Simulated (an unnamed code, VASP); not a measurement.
# TlGaF6 in two plane-wave programs, part 2 of 2

One calculation is typed for both programs; each brings its own data sets. How far apart do they land? The cell is taken from a series of runs on this material, whose earlier steps may have relaxed, scaled, displaced or heated it; both programs get it as it stands.

VASP 6.6.1 and the unnamed code.

So far: The starting structure; the unnamed code: G0W0 gap, PBEsol; VASP: G0W0 gap, PBEsol.

## Step 3: VASP: G0W0 gap, PBEsol (continued)

Level of this step: G0W0 on PBEsol; plane waves and PAW (Tl_d_GW, Ga_d_GW, F_GW) (VASP).

Numbers of over 12 decimals in the logs are rounded to 6 here.

From OUTCAR (step 3):

```text
ion  position               nearest neighbor table
   1  0.000  0.000  0.000-   4 2.18   6 2.18   5 2.18   7 2.18   3 2.18   8 2.18
   2  0.500  0.500  0.500-   5 1.90   7 1.90   6 1.90   4 1.90   3 1.90   8 1.90
   3  0.879  0.580  0.273-   2 1.90   1 2.18
   4  0.580  0.273  0.879-   2 1.90   1 2.18
   5  0.273  0.879  0.580-   2 1.90   1 2.18
   6  0.420  0.727  0.121-   2 1.90   1 2.18
   7  0.727  0.121  0.420-   2 1.90   1 2.18
   8  0.121  0.420  0.727-   2 1.90   1 2.18

  LATTYP: Found a trigonal (rhomboedric) cell.
 ALAT       =     5.5704843390
 COS(alpha) =     0.5814184292

 Subroutine GETGRP returns: Found  6 space group operations
 (whereof  6 operations were pure point group operations)

The static configuration has the point symmetry S_6 .

 Found      4 irreducible k-points:

   k-points           NKPTS =      4   k-points in BZ     NKDIM =      8   number of bands    NBANDS=    105

   dimension x,y,z NGX =    42 NGY =   42 NGZ =   42
   dimension x,y,z NGXF=    84 NGYF=   84 NGZF=   84

   ENCUT  =  520.0 eV  38.22 Ry    6.18 a.u.  10.36 10.36 10.36*2*pi/ulx,y,z

   NELECT =      70.0000    total number of electrons

  energy-cutoff  :      520.00
  volume of cell :      106.41
      direct lattice vectors                 reciprocal lattice vectors
     2.548402435  1.471320832  4.729815621     0.196201351  0.113276903  0.070474911
    -2.548402435  1.471320832  4.729815621    -0.196201351  0.113276903  0.070474911
     0.000000000 -2.942641664  4.729815621     0.000000000 -0.226553805  0.070474911

 k-points in reciprocal lattice and weights: Automatic mesh
   0.00000000  0.00000000  0.00000000       0.125
   0.50000000  0.00000000  0.00000000       0.375
   0.50000000  0.50000000  0.00000000       0.375
   0.50000000  0.50000000  0.50000000       0.125

 E-fermi :  -0.2040

 QP shifts <psi_nk| G(iteration)W_0 |psi_nk>: iteration 1
 for sc-GW calculations column KS-energies equals QP-energies in previous step
 and V_xc(KS)=  KS-energies - (<T + V_ion + V_H > + <T+V_H+V_ion>^1  + <V_x>^1)
 k-point   1 :       0.0000    0.0000    0.0000
  band No.  KS-energies  QP-energies   sigma(KS)   V_xc(KS)     V^pw_x(r,r')   Z            occupation Imag(sigma)
    ...
     32      -2.0028      -3.7121     -24.7992     -22.5487     -30.7666       0.7595       2.0000       0.7216
     33      -2.0028      -3.7121     -24.7992     -22.5487     -30.7666       0.7595       2.0000       0.7216
     34      -1.7520      -3.3193     -24.6873     -22.6468     -30.1911       0.7681       2.0000       0.6439
     35      -1.7520      -3.3193     -24.6873     -22.6468     -30.1911       0.7681       2.0000       0.6439
     36       1.2204       3.0215     -13.8768     -16.0308     -12.0301       0.8362       0.0000      -0.2157
     37       7.6417      10.6517     -14.5026     -18.1584     -11.5434       0.8233       0.0000      -0.4893
     38       8.7022      10.7952      -9.0244     -11.4677      -5.8479       0.8566       0.0000      -0.4036
     39       9.7183      12.0267      -9.4378     -12.1501      -6.1228       0.8511       0.0000      -0.4530
    ...

 k-point   2 :       0.5000    0.0000    0.0000
  band No.  KS-energies  QP-energies   sigma(KS)   V_xc(KS)     V^pw_x(r,r')   Z            occupation Imag(sigma)
    ...
     32      -2.0378      -3.7801     -24.6336     -22.3383     -30.5940       0.7591       2.0000       0.7292
     33      -2.0008      -3.6274     -24.4024     -22.2785     -30.0055       0.7658       2.0000       0.6756
     34      -1.8913      -3.6233     -24.8825     -22.6049     -30.8672       0.7604       2.0000       0.7183
     35      -1.8677      -3.4355     -24.6272     -22.5862     -30.1699       0.7682       2.0000       0.6527
     36       2.6711       4.8224     -15.4136     -18.0170     -13.4974       0.8264       0.0000      -0.2579
     37       5.9387       8.4213     -12.5951     -15.5621      -9.9008       0.8367       0.0000      -0.3571
     38       8.8729      10.9539      -9.3164     -11.7556      -6.2347       0.8532       0.0000      -0.4010
     39       9.7048      11.9605     -10.3328     -12.9976      -7.2059       0.8465       0.0000      -0.4517
    ...

 k-point   3 :       0.5000    0.5000    0.0000
  band No.  KS-energies  QP-energies   sigma(KS)   V_xc(KS)     V^pw_x(r,r')   Z            occupation Imag(sigma)
    ...
     32      -2.0593      -3.6661     -24.6570     -22.5827     -29.9653       0.7746       2.0000       0.6183
     33      -1.9873      -3.6898     -24.6398     -22.4140     -30.3963       0.7649       2.0000       0.6916
     34      -1.7114      -3.3069     -24.7294     -22.6500     -30.3154       0.7673       2.0000       0.6533
     35      -1.6284      -3.2021     -24.7958     -22.7398     -30.3977       0.7654       2.0000       0.6526
     36       2.9597       5.1528     -15.8984     -18.5595     -14.0060       0.8241       0.0000      -0.2691
     37       7.1584      10.1154     -14.3624     -17.9541     -11.5509       0.8233       0.0000      -0.4301
     38       8.1005      10.0263     -10.3096     -12.5702      -7.5228       0.8520       0.0000      -0.3662
     39       8.8751      11.0096      -9.6085     -12.1117      -6.4847       0.8527       0.0000      -0.4094
    ...

 k-point   4 :       0.5000    0.5000    0.5000
  band No.  KS-energies  QP-energies   sigma(KS)   V_xc(KS)     V^pw_x(r,r')   Z            occupation Imag(sigma)
    ...
     32      -1.9346      -3.6460     -24.8371     -22.5853     -30.7727       0.7600       2.0000       0.7155
     33      -1.9346      -3.6460     -24.8371     -22.5853     -30.7727       0.7600       2.0000       0.7155
     34      -1.8693      -3.4541     -24.7116     -22.6428     -30.3271       0.7661       2.0000       0.6637
     35      -1.8693      -3.4541     -24.7116     -22.6428     -30.3271       0.7661       2.0000       0.6637
     36       2.6588       4.7795     -15.5459     -18.1125     -13.6818       0.8263       0.0000      -0.2566
     37       5.7644       8.1311     -12.3405     -15.1550      -9.6550       0.8409       0.0000      -0.3537
     38       9.6588      12.1803     -10.7871     -13.7846      -7.6592       0.8412       0.0000      -0.4614
     39      10.1558      12.4958     -10.3347     -13.1041      -7.0972       0.8450       0.0000      -0.4758
    ...
```

## Step 4: Side by side

Known differences besides the potentials themselves: fixed occupations in the unnamed code, narrow Gaussian smearing in VASP; the data sets hold 68 valence electrons in the unnamed code (on its default PAW (the set named soft_2) files) and 70 in VASP; the cutoff is 420 eV in the unnamed code and 520 eV in VASP; the unnamed code makes its cores anew for this functional, VASP keeps those of its PBE data sets; VASP leaves aspherical gradient terms in its spheres out (LASPH is not set), the unnamed code keeps them; the unnamed code integrates over frequency by contour deformation, VASP on a grid of NOMEGA points; the unnamed code's G0W0 levels solve the quasiparticle equation, VASP's are linearised. Total energies have different zeros and are not compared.

The two programs side by side:

```tsv
quantity	unnamed code	VASP	difference
G0W0 gap on the mesh (eV)	5.65	6.22	-0.57
Kohn-Sham gap under it (eV)	2.87	2.85	+0.02
```

## Step 5: Summary of results

| Item | Value |
| --- | --- |
| difference in G0W0 gap on the mesh (G0W0 gap, PBEsol) | -0.57 eV |

The difference in G0W0 gap on the mesh is -0.57 eV (G0W0 gap, PBEsol). The data sets hold unlike numbers of valence electrons (68 in the unnamed code and 70 in VASP), so part of the differences comes from the potentials. Part of the difference in the G0W0 gap can come from VASP's linearised levels. How closely two codes agree says nothing of how well the functional describes the real material.

## Going back to the frequency grid

One setting of VASP's G0W0 run needs a second look, although the log doesn't warn of it: the frequency grid. The input set NOMEGA = 64 and nothing else about the grid, which reaches 200 eV with a spacing of 1.22 eV near 10 eV. Unless CSHIFT is set, fewer frequencies also mean a wider broadening of the response, and a wide broadening shifts the quasiparticle levels.

The cure is more frequencies, with the end of the grid's dense part (OMEGAMAX) set by hand. CSHIFT is fixed as well, or the broadening would change with every grid. After a fresh ground state and empty bands, the GW step runs with these changes:

```diff
-NOMEGA = 64
+NOMEGA = 384
+MAXMEM = 1400
+OMEGAMAX = 30
+CSHIFT = 0.2
```

MAXMEM only caps each rank's memory. Started by `mpirun -np 7 vasp_std`, it gives these band edges in OUTCAR:

```text
 k-point   3 :       0.5000    0.5000    0.0000
  band No.  KS-energies  QP-energies   sigma(KS)   V_xc(KS)     V^pw_x(r,r')   Z            occupation Imag(sigma)
    ...
     35      -1.6284      -2.8657     -24.4460     -22.7398     -30.3977       0.7252       2.0000       0.0684
    ...
 k-point   1 :       0.0000    0.0000    0.0000
  band No.  KS-energies  QP-energies   sigma(KS)   V_xc(KS)     V^pw_x(r,r')   Z            occupation Imag(sigma)
    ...
     36       1.2204       2.8521     -14.0045     -16.0308     -12.0300       0.8053       0.0000      -0.0232
```

All runs of the test:

| run | NOMEGA | OMEGAMAX (eV) | CSHIFT (eV) | spacing near 10 eV (eV) | gap (eV) |
| --- | --- | --- | --- | --- | --- |
| first run | 64 | default | default | 1.22 | 6.224 |
| the same again | 64 | default | default | 1.22 | 6.224 |
| test | 192 | 30 | 0.4 | 0.30 | 5.732 |
| test | 192 | 30 | 0.2 | 0.30 | 5.720 |
| rerun | 384 | 30 | 0.2 | 0.15 | 5.718 |

Doubling the grid from 192 to 384 points moves the gap by 2 meV. Halving the broadening from 0.4 to 0.2 eV moves it by 12 meV. So the frequency integration is now good to about 0.02 eV. The first run was on 1 × NVIDIA H100 80GB HBM3 (shared with other runs) with 1 MPI rank × 3 threads of AMD EPYC 7R13 (Zen 3), shared host. The new runs used another build of VASP 6.6.1, on 7 MPI ranks of AMD EPYC (Zen 5) in a virtual machine, shared host.

The quasiparticle gap on this mesh is 5.72 eV, not 6.22 eV: the first grid put it 0.51 eV (9 %) too high. The GW correction to the starting gap is +2.87 eV in place of +3.37 eV. The smallest direct gap goes from 6.34 to 5.84 eV. Any other number that rests on VASP's first quasiparticle levels is still that of the coarse grid. Convergence in the bands, the response cutoff and the k mesh is a separate matter, which this test doesn't settle.

Beside the unnamed code, whose run is unchanged:

| quantity (eV) | unnamed code | VASP, first | VASP, rerun | difference, first | difference, rerun |
| --- | --- | --- | --- | --- | --- |
| G0W0 gap | 5.65 | 6.22 | 5.72 | -0.57 | -0.06 |

The two programs' G0W0 gaps were 0.57 eV apart, and now are 0.06 eV apart. Most of the first difference came from VASP's frequency grid.

[Lines on the potential files, build, host, timing and source positions are cut from VASP's logs without a mark.]

[Logs are printed without paths, hosts, clocks, repeated set-up lines and the standing remarks that a program may print on its own settings, such as how far it seeks lower states.]

[Hosts, paths, dates, database ids (printed as entryN), source tags and the programs' standing remarks are cut or masked in the printed files.]
